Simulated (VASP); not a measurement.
# MgS (Fm-3m) in VASP: notebook, part 2 of 2

VASP 6.6.1. The steps go on from the part before.

## 5. Single point, LDA

INCAR reads:

```
PREC = Accurate
ENCUT = 600
EDIFF = 1E-6
ISMEAR = 0
SIGMA = 0.01
LREAL = False
LASPH = True
NELM = 120
ALGO = Normal
ISIF = 2
LWAVE = False
LCHARG = False
NBANDS = 11
GGA_COMPAT = False
```

KPOINTS reads:

```
Automatic mesh
0
Gamma
  8 8 8
```

POSCAR reads:

```
MgS
1.0
    2.5641824302      2.5641824302      0.0000000000
   -2.5641824302      2.5641824302      0.0000000000
    0.0000000000      2.5641824302      2.5641824302
Mg S
1 1
Direct
    0.0000000000      0.0000000000      0.0000000000
    0.5000000000      0.5000000000      0.0000000000
```

Potentials or basis: VASP PAW LDA potentials, release 64 (Mg, S).

On the command line:

```sh
cat potpaw_LDA.64/Mg/POTCAR potpaw_LDA.64/S/POTCAR > POTCAR
mpirun -np 1 vasp_std > vasp.out
```

OUTCAR:

```text
PREC = Accurate
   ENCUT = 600
   EDIFF = 1E-6
   ISMEAR = 0
   LREAL = False
   LASPH = True
   NELM = 120
   ISIF = 2

 ion  position               nearest neighbor table
   1  0.000  0.000  0.000-   2 2.56   2 2.56   2 2.56   2 2.56   2 2.56   2 2.56
   2  0.500  0.500  0.000-   1 2.56   1 2.56   1 2.56   1 2.56   1 2.56   1 2.56

  LATTYP: Found a face centered cubic cell.
 ALAT       =     5.1283648604

  Lattice vectors:

 A1 = (   0.0000000000,   2.5641824302,   2.5641824302)
 A2 = (   2.5641824302,   0.0000000000,   2.5641824302)
 A3 = (   2.5641824302,   2.5641824302,   0.0000000000)

Analysis of symmetry for initial positions (statically):
=====================================================================
 Subroutine PRICEL returns:
 Original cell was already a primitive cell.

 Routine SETGRP: Setting up the symmetry group for a
 face centered cubic supercell.

 Subroutine GETGRP returns: Found 48 space group operations
 (whereof 48 operations were pure point group operations)
 out of a pool of 48 trial point group operations.

The static configuration has the point symmetry O_h .

Analysis of symmetry for dynamics (positions and initial velocities):
=====================================================================
 Subroutine PRICEL returns:
 Original cell was already a primitive cell.

 Routine SETGRP: Setting up the symmetry group for a
 face centered cubic supercell.

 Subroutine GETGRP returns: Found 48 space group operations
 (whereof 48 operations were pure point group operations)
 out of a pool of 48 trial point group operations.

The dynamic configuration has the point symmetry O_h .

 Subroutine INISYM returns: Found 48 space group operations
 (whereof 48 operations are pure point group operations),
 and found     1 'primitive' translations

----------------------------------------------------------------------------------------

                                     Primitive cell

  volume of cell :      33.7192

  direct lattice vectors                    reciprocal lattice vectors
     2.564182430  2.564182430  0.000000000     0.194993926  0.194993926 -0.194993926
    -2.564182430  2.564182430  0.000000000    -0.194993926  0.194993926 -0.194993926
     0.000000000  2.564182430  2.564182430     0.000000000  0.000000000  0.389987853

  length of vectors
     3.626301569  3.626301569  3.626301569     0.337739388  0.337739388  0.389987853

  position of ions in fractional coordinates (direct lattice)
     0.000000000  0.000000000  0.000000000
     0.500000000  0.500000000  0.000000000

  ion indices of the primitive-cell ions
   primitive index   ion index
                 1           1
                 2           2

----------------------------------------------------------------------------------------

 KPOINTS: Automatic mesh

Automatic generation of k-mesh.
 Grid dimensions read from file:
 generate k-points for:    8    8    8

 Generating k-lattice:

  Cartesian coordinates                     Fractional coordinates (reciprocal lattice)
     0.024374241  0.024374241 -0.024374241     0.125000000  0.000000000  0.000000000
    -0.024374241  0.024374241 -0.024374241     0.000000000  0.125000000  0.000000000
     0.000000000  0.000000000  0.048748482     0.000000000  0.000000000  0.125000000

  Length of vectors
     0.042217423  0.042217423  0.048748482

  Shift w.r.t. Gamma in fractional coordinates (k-lattice)
     0.000000000  0.000000000  0.000000000

 Subroutine IBZKPT returns following result:
 ===========================================

 Found     29 irreducible k-points:

 Following reciprocal coordinates:
            Coordinates               Weight
  0.000000  0.000000  0.000000      1.000000
  0.125000  0.000000  0.000000      8.000000
  0.250000  0.000000  0.000000      8.000000
  0.375000  0.000000  0.000000      8.000000
  0.500000  0.000000  0.000000      4.000000
  0.125000  0.125000  0.000000     12.000000
[... 16 lines left out ...]
  0.375000  0.250000  0.125000     48.000000
  0.500000  0.250000  0.125000     24.000000
 [... further k-points ...]
   k-points           NKPTS =     29   k-points in BZ     NKDIM =     29   number of bands    NBANDS=     11
   number of dos      NEDOS =    301   number of ions     NIONS =      2
   total plane-waves  NPLWV =  27000
   dimension x,y,z NGX =    30 NGY =   30 NGZ =   30
   dimension x,y,z NGXF=    60 NGYF=   60 NGZF=   60
   ions per type =               1   1
   NGX,Y,Z   is equivalent  to a cutoff of  13.75, 13.75, 13.75 a.u.
   NGXF,Y,Z  is equivalent  to a cutoff of  27.51, 27.51, 27.51 a.u.
 SYSTEM =  unknown system
   PREC   = accura    normal or accurate (medium, high low for compatibility)
   ISTART =      0    job   : 0-new  1-cont  2-samecut
   ICHARG =      2    charge: 1-file 2-atom 10-const
   ISPIN  =      1    spin polarized calculation?
   LNONCOLLINEAR =      F non collinear calculations
   LSORBIT =      F    spin-orbit coupling
   LASPH  =      T    aspherical Exc in radial PAW
   ENCUT  =  600.0 eV  44.10 Ry    6.64 a.u.   7.24  7.24  7.24*2*pi/ulx,y,z
   NELM   =    120;   NELMIN=  2; NELMDL= -5     # of ELM steps
   EDIFF  = 0.1E-05   stopping-criterion for ELM
   LREAL  =      F    real-space projection
   EDIFFG = 0.1E-04   stopping-criterion for IOM
   NSW    =      0    number of steps for IOM
   IBRION =     -1    ionic relax: 0-MD 1-quasi-New 2-CG
   NFREE  =      0    steps in history (QN), initial steepest desc. (CG)
   ISIF   =      2    stress and relaxation
   ISYM   =      2    0-nonsym 1-usesym 2-fastsym
   POTIM  = 0.5000    time-step for ionic-motion
   TEBEG  =    0.0;   TEEND  =   0.0 temperature during run
   PSTRESS=    0.0 pullay stress
   NELECT =       8.0000    total number of electrons
   NUPDOWN=      -1.0000    fix difference up-down
   EMIN   =  10.00;   EMAX   =-10.00  energy-range for DOS
   EFERMI =   0.00;   METHOD = LEGACY
   ISMEAR =     0;   SIGMA  =   0.01  broadening in eV -4-tet -1-fermi 0-gaus
   EFERMI_NEDOS =   21; number of points for ismear=-14 and -15
   IALGO  =     38    algorithm
   IMIX   =      4    mixing-type and parameters
     AMIX     =   0.40;   BMIX     =  1.00
     AMIX_MAG =   1.60;   BMIX_MAG =  1.00
  volume/ion in A,a.u.               =      16.86       113.77
  Fermi-wavevector in a.u.,A,eV,Ry     =   1.013474  1.915188 13.974944  1.027129
  Thomas-Fermi vector in A             =   2.146645
   LORBIT       =      0    0 simple, 1 ext, 2 COOP (PROOUT), +10 PAW based schemes
   GGA     = CA    functional components
   LHFCALC =     F    Hartree Fock is set to
   AEXX    =    0.0000 exact exchange contribution
   IVDW    =     0    specifies the selected vdW correction
   LEPSILON=     F    determine dielectric tensor
   LRPA    =     F    only Hartree local field effects (RPA)
 non-spin polarized calculation
 Gauss-broadening in eV      SIGMA  =   0.01
  energy-cutoff  :      600.00
  volume of cell :       33.72
 maximum number of plane-waves:      1158
 NGX is ok and might be reduce to    30
   NGX = 15   NGY = 15   NGZ = 15

 number of electron       8.0000001 magnetization

 Free energy of the ion-electron system (eV)
  ---------------------------------------------------
  ext. energy  EPLUGINS =         0.00000000
  ---------------------------------------------------
  free energy    TOTEN  =        -9.59249364 eV

  energy without entropy =       -9.59249364  energy(sigma->0) =       -9.59249364

 E-fermi :   4.0399     XC(G=0): -10.1681

 val. band max:        3.9815887413   @ k =   0.0000   0.0000   0.0000
 cond. band min:       6.6316306705   @ k =   0.5000   0.5000   0.0000
 fundamental gap:      2.6500419292
 Fermi energy:         4.0398954700

 k-point     1 :       0.0000    0.0000    0.0000
  band No.  band energies     occupation
      1      -8.9153      2.00000
      2       3.9816      2.00000
      3       3.9816      2.00000
      4       3.9816      2.00000
      5       7.8246      0.00000
      6      11.7874      0.00000
      7      11.7874      0.00000
      8      11.7874      0.00000
      9      14.2915      0.00000
     10      14.2915      0.00000
     11      16.4364      0.00000
[... 309 lines left out ...]
 k-point    24 :       0.5000    0.2500    0.1250
  band No.  band energies     occupation
      1      -7.2473      2.00000
      2      -0.6132      2.00000
      3       1.6751      2.00000
      4       2.7303      2.00000
      5       9.4748      0.00000
      6      10.0250      0.00000
      7      12.3816      0.00000
      8      13.4790      0.00000
      9      16.2761      0.00000
     10      17.3963      0.00000
     11      19.6049      0.00000

 [... further k-points ...]
[... 5 lines left out ...]
  --------------------------------------------------------------------------------------
  -------------------------------------------------------------------------------------
  Total       -0.1115108     -0.1115108     -0.1115108     -0.0000000      0.0000000     -0.0000000
  in kB       -5.2984730     -5.2984730     -5.2984730     -0.0000000      0.0000000     -0.0000000
  external PRESSURE =      -5.2984730 kB  Pullay stress =       0.0000000 kB

 VOLUME and BASIS-vectors are now :
 -----------------------------------------------------------------------------
  energy-cutoff  :      600.00
  volume of cell :       33.72
      direct lattice vectors                 reciprocal lattice vectors
     2.564182430  2.564182430  0.000000000     0.194993926  0.194993926 -0.194993926
    -2.564182430  2.564182430  0.000000000    -0.194993926  0.194993926 -0.194993926
     0.000000000  2.564182430  2.564182430     0.000000000  0.000000000  0.389987853

 POSITION                                       TOTAL-FORCE (eV/Angst)
 -----------------------------------------------------------------------------------
      0.00000      0.00000      0.00000        -0.000000      0.000000      0.000000
      0.00000      2.56418      0.00000         0.000000     -0.000000      0.000000
 -----------------------------------------------------------------------------------
    total drift:                               -0.000000      0.000000      0.000000

  FREE ENERGIE OF THE ION-ELECTRON SYSTEM (eV)
  ---------------------------------------------------
  free  energy   TOTEN  =        -9.5924936390 eV

  energy  without entropy=       -9.5924936390  energy(sigma->0) =       -9.59249364
```

Run time: 5.7 s. Hardware: 1 thread of Intel Xeon 6975P-C (Granite Rapids), shared host; peak memory 0.15 GiB.

What came out:

* Free energy: -9.5925 eV
* Pressure: -0.5 GPa
* Band gap on the k mesh: 2.65 eV, indirect (least direct gap 3.84 eV)

Levels at points of the mesh, in eV from the valence-band top:
| k point | band 1 | band 2 | band 3 | band 4 | band 5 | band 6 | band 7 | band 8 |
| --- | --- | --- | --- | --- | --- | --- | --- | --- |
| (0.00, 0.00, 0.00) | -12.90 | 0.00 | 0.00 | 0.00 | 3.84 | 7.81 | 7.81 | 7.81 |
| (0.50, 0.00, 0.00) | -11.45 | -5.14 | -0.65 | -0.65 | 4.44 | 6.79 | 6.79 | 10.31 |
| (0.50, 0.50, 0.00) | -11.03 | -4.49 | -1.81 | -1.81 | 2.65 | 4.11 | 12.22 | 12.88 |

## 6. Single point, LDA

This run uses another cell than the first one, of 17.30 Å³/atom, 1.026 times its volume.

INCAR reads:

```
PREC = Accurate ; ENCUT = 600
EDIFF = 1E-6 ; ISMEAR = 0
SIGMA = 0.01 ; LREAL = F
LASPH = T ; NELM = 120
ALGO = Normal ; ISIF = 2
LWAVE = F ; LCHARG = F
NBANDS = 15 ; GGA_COMPAT = F
```

KPOINTS is that of step 5.

POSCAR reads:

```
MgS
1.0
    2.5860869286      2.5860869286      0.0000000000
   -2.5860869286      2.5860869286      0.0000000000
    0.0000000000      2.5860869286      2.5860869286
Mg S
1 1
Direct
    0.0000000000      0.0000000000      0.0000000000
    0.5000000000      0.5000000000      0.0000000000
```

Potentials or basis: VASP PAW LDA potentials, release 64 (Mg_sv, S).

On the command line:

```sh
cat potpaw_LDA.64/Mg_sv/POTCAR potpaw_LDA.64/S/POTCAR > POTCAR
mpirun -np 1 vasp_std > vasp.out
```

OUTCAR:

```text
PREC = Accurate
   ENCUT = 600
   EDIFF = 1E-6
   ISMEAR = 0
   LREAL = F
   LASPH = T
   NELM = 120
   ISIF = 2

 ion  position               nearest neighbor table
   1  0.000  0.000  0.000-
   2  0.500  0.500  0.000-

  LATTYP: Found a face centered cubic cell.
 ALAT       =     5.1721738572

  Lattice vectors:

 A1 = (   0.0000000000,   2.5860869286,   2.5860869286)
 A2 = (   2.5860869286,   0.0000000000,   2.5860869286)
 A3 = (   2.5860869286,   2.5860869286,   0.0000000000)

Analysis of symmetry for initial positions (statically):
=====================================================================
 Subroutine PRICEL returns:
 Original cell was already a primitive cell.

 Routine SETGRP: Setting up the symmetry group for a
 face centered cubic supercell.

 Subroutine GETGRP returns: Found 48 space group operations
 (whereof 48 operations were pure point group operations)
 out of a pool of 48 trial point group operations.

The static configuration has the point symmetry O_h .

Analysis of symmetry for dynamics (positions and initial velocities):
=====================================================================
 Subroutine PRICEL returns:
 Original cell was already a primitive cell.

 Routine SETGRP: Setting up the symmetry group for a
 face centered cubic supercell.

 Subroutine GETGRP returns: Found 48 space group operations
 (whereof 48 operations were pure point group operations)
 out of a pool of 48 trial point group operations.

The dynamic configuration has the point symmetry O_h .

 Subroutine INISYM returns: Found 48 space group operations
 (whereof 48 operations are pure point group operations),
 and found     1 'primitive' translations

----------------------------------------------------------------------------------------

                                     Primitive cell

[... 112 lines left out ...]
  Fermi-wavevector in a.u.,A,eV,Ry     =   1.266082  2.392547 21.809631  1.602963
  Thomas-Fermi vector in A             =   2.399301
   LORBIT       =      0    0 simple, 1 ext, 2 COOP (PROOUT), +10 PAW based schemes
   GGA     = CA    functional components
   LHFCALC =     F    Hartree Fock is set to
   AEXX    =    0.0000 exact exchange contribution
   IVDW    =     0    specifies the selected vdW correction
   LEPSILON=     F    determine dielectric tensor
   LRPA    =     F    only Hartree local field effects (RPA)
 non-spin polarized calculation
 Gauss-broadening in eV      SIGMA  =   0.01
  energy-cutoff  :      600.00
  volume of cell :       34.59
 maximum number of plane-waves:      1174
 NGX is ok and might be reduce to    30
   NGX = 15   NGY = 15   NGZ = 15

 number of electron      15.9999983 magnetization

 Free energy of the ion-electron system (eV)
  ---------------------------------------------------
  ext. energy  EPLUGINS =         0.00000000
  ---------------------------------------------------
  free energy    TOTEN  =        -9.50447706 eV

  energy without entropy =       -9.50447706  energy(sigma->0) =       -9.50447706

 E-fermi :   3.7302     XC(G=0): -10.2460

 val. band max:        3.5913604828   @ k =   0.0000   0.0000   0.0000
 cond. band min:       6.2247660360   @ k =   0.5000   0.5000   0.0000
 fundamental gap:      2.6334055531
 Fermi energy:         3.7301754927

 k-point     1 :       0.0000    0.0000    0.0000
  band No.  band energies     occupation
      1     -70.2368      2.00000
      2     -37.7321      2.00000
      3     -37.7321      2.00000
      4     -37.7321      2.00000
      5      -9.1483      2.00000
      6       3.5914      2.00000
      7       3.5914      2.00000
      8       3.5914      2.00000
      9       7.2494      0.00000
     10      11.4128      0.00000
     11      11.4128      0.00000
     12      11.4128      0.00000
     13      13.8731      0.00000
     14      13.8731      0.00000
[... 401 lines left out ...]
      2     -37.7384      2.00000
      3     -37.7349      2.00000
      4     -37.7337      2.00000
      5      -7.5595      2.00000
      6      -0.8648      2.00000
      7       1.3666      2.00000
      8       2.3893      2.00000
      9       9.0483      0.00000
     10       9.5821      0.00000
     11      11.9141      0.00000
     12      12.9694      0.00000
     13      15.7730      0.00000
     14      16.8120      0.00000
     15      19.0604      0.00000

 [... further k-points ...]
[... 5 lines left out ...]
  --------------------------------------------------------------------------------------
  -------------------------------------------------------------------------------------
  Total       -0.4295375     -0.4295375     -0.4295375      0.0000000      0.0000000      0.0000000
  in kB      -19.8953852    -19.8953852    -19.8953852      0.0000000      0.0000000      0.0000000
  external PRESSURE =     -19.8953852 kB  Pullay stress =       0.0000000 kB

 VOLUME and BASIS-vectors are now :
 -----------------------------------------------------------------------------
  energy-cutoff  :      600.00
  volume of cell :       34.59
      direct lattice vectors                 reciprocal lattice vectors
     2.586086929  2.586086929  0.000000000     0.193342302  0.193342302 -0.193342302
    -2.586086929  2.586086929  0.000000000    -0.193342302  0.193342302 -0.193342302
     0.000000000  2.586086929  2.586086929     0.000000000  0.000000000  0.386684604

 POSITION                                       TOTAL-FORCE (eV/Angst)
 -----------------------------------------------------------------------------------
      0.00000      0.00000      0.00000         0.000000      0.000000      0.000000
      0.00000      2.58609      0.00000        -0.000000     -0.000000      0.000000
 -----------------------------------------------------------------------------------
    total drift:                               -0.000000     -0.000000      0.000000

  FREE ENERGIE OF THE ION-ELECTRON SYSTEM (eV)
  ---------------------------------------------------
  free  energy   TOTEN  =        -9.5044770607 eV

  energy  without entropy=       -9.5044770607  energy(sigma->0) =       -9.50447706
```

OSZICAR:

```text
N       E                     dE             d eps       ncg     rms          rms(c)
DAV:   1     0.105955182228E+03    0.10596E+03   -0.10049E+04   902   0.124E+03
DAV:   2    -0.497359565651E+01   -0.11093E+03   -0.10523E+03  1080   0.304E+02
DAV:   3    -0.986604319578E+01   -0.48924E+01   -0.48631E+01  1209   0.615E+01
DAV:   4    -0.994279232951E+01   -0.76749E-01   -0.76728E-01  1003   0.752E+00
DAV:   5    -0.994454546739E+01   -0.17531E-02   -0.17531E-02  1195   0.989E-01    0.617E+00
DAV:   6    -0.956212420672E+01    0.38242E+00   -0.35155E-01  1066   0.432E+00    0.395E+00
DAV:   7    -0.951015650544E+01    0.51968E-01   -0.11849E-01  1164   0.226E+00    0.198E+00
DAV:   8    -0.950469922524E+01    0.54573E-02   -0.20635E-02   982   0.104E+00    0.412E-01
DAV:   9    -0.950445165925E+01    0.24757E-03   -0.70797E-04  1122   0.212E-01    0.692E-02
DAV:  10    -0.950447881871E+01   -0.27159E-04   -0.77470E-05  1166   0.680E-02    0.619E-02
DAV:  11    -0.950447712250E+01    0.16962E-05   -0.21767E-05  1045   0.336E-02    0.706E-03
DAV:  12    -0.950447706072E+01    0.61774E-07   -0.49501E-07   791   0.625E-03
   1 F= -.95044771E+01 E0= -.95044771E+01  d E =-.679712E-88
```

It used 23 s of CPU time on 1 thread of AMD EPYC 7R13 Processor (Zen 3), with other jobs on the host.

What came out:

- Free energy: -9.5045 eV
- Pressure: -2.0 GPa
- Band gap on the k mesh: 2.63 eV, indirect (least direct gap 3.66 eV)

Levels at points of the mesh, in eV from the valence-band top:
```tsv
k point	band 4	band 5	band 6	band 7	band 8	band 9	band 10	band 11	band 12	band 13
(0.00, 0.00, 0.00)	-41.32	-12.74	0.00	0.00	0.00	3.66	7.82	7.82	7.82	10.28
(0.50, 0.00, 0.00)	-41.32	-11.35	-5.00	-0.62	-0.62	4.40	6.77	6.77	10.10	12.04
(0.50, 0.50, 0.00)	-41.33	-10.97	-4.34	-1.75	-1.75	2.63	4.19	11.97	12.80	13.29
```

Caveat: the cutoff is under 1.25 times the usual one of these potentials, so pressure, stress and relaxed cells hold a basis-set (Pulay) error. A k mesh can miss the band edges.

## 7. Overview

| task | potentials or basis | cell | second run | gap on the mesh (eV) | pressure (GPa) |
| --- | --- | --- | --- | --- | --- |
| relaxation of cell and atoms | VASP PAW LDA potentials, release 64 (Mg, S) | relaxed to 10 GPa from a = 3.626 Å, angles 60.0, 60.0, 90.0°, 2 atoms | - | 2.86 | 10.0 |
| relaxation of cell and atoms | VASP PAW LDA potentials, release 64 (Mg, S) | relaxed to 15 GPa from a = 3.626 Å, angles 60.0, 60.0, 90.0°, 2 atoms | - | 2.93 | 15.0 |
| single point | VASP PAW LDA potentials, release 64 (Mg_sv, S) | a = 3.599 Å, angles 60.0, 60.0, 90.0°, 2 atoms | valence_matched | 2.73 | 2.0 |
| single point | VASP PAW LDA potentials, release 64 (Mg, S) | a = 3.626 Å, angles 60.0, 60.0, 90.0°, 2 atoms | - | 2.65 | -0.5 |
| single point | VASP PAW LDA potentials, release 64 (Mg_sv, S) | a = 3.657 Å, angles 60.0, 60.0, 90.0°, 2 atoms | valence_matched | 2.63 | -2.0 |

Alike in all rows: level LDA; no spin polarisation; k mesh 8 × 8 × 8; cutoff (eV) 600; smearing gaussian 0.01 eV.

Caveats: the cell is relaxed towards a set pressure, so the enthalpy falls and the energy may rise (some runs); the cutoff is under 1.25 times the usual one of these potentials, so pressure, stress and relaxed cells hold a basis-set (Pulay) error (some runs).

Absolute energies hang on the potentials; compare differences alone.

A closer look at the VASP input:

A setting needs another look in some of the VASP runs behind these results. With these potentials the plane-wave cutoff is too low for an accurate stress. An incomplete basis shows most in the stress, where it acts as a false pressure (Pulay stress), and so also in a relaxed cell. The usual choice for stresses is about 1.3 times the largest ENMAX.

The runs in the next table were repeated with the change shown and all else as before. No other runs are compared here.

| run | change | quantity | first run | second run |
| --- | --- | --- | --- | --- |
| MgS, LDA, 8×8×8 mesh, Mg_sv, input cell of 16.48 Å³ per atom; its input isn't in this part, but step 7 uses its results | ENCUT 600 → 650 | pressure (GPa) | 2.04 | 1.88 |
| step 6: MgS, LDA, 8×8×8 mesh, Mg_sv, input cell of 17.30 Å³ per atom | ENCUT 600 → 650 | pressure (GPa) | -1.99 | -2.13 |

The changes in the table are small in absolute terms, which could only be known by checking.

All runs used VASP 6.6.1, the later ones in a build with local bug fixes that don't change this comparison. The second runs took 6.6 s to 7.4 s each on one core of an Intel Xeon, on a shared host.
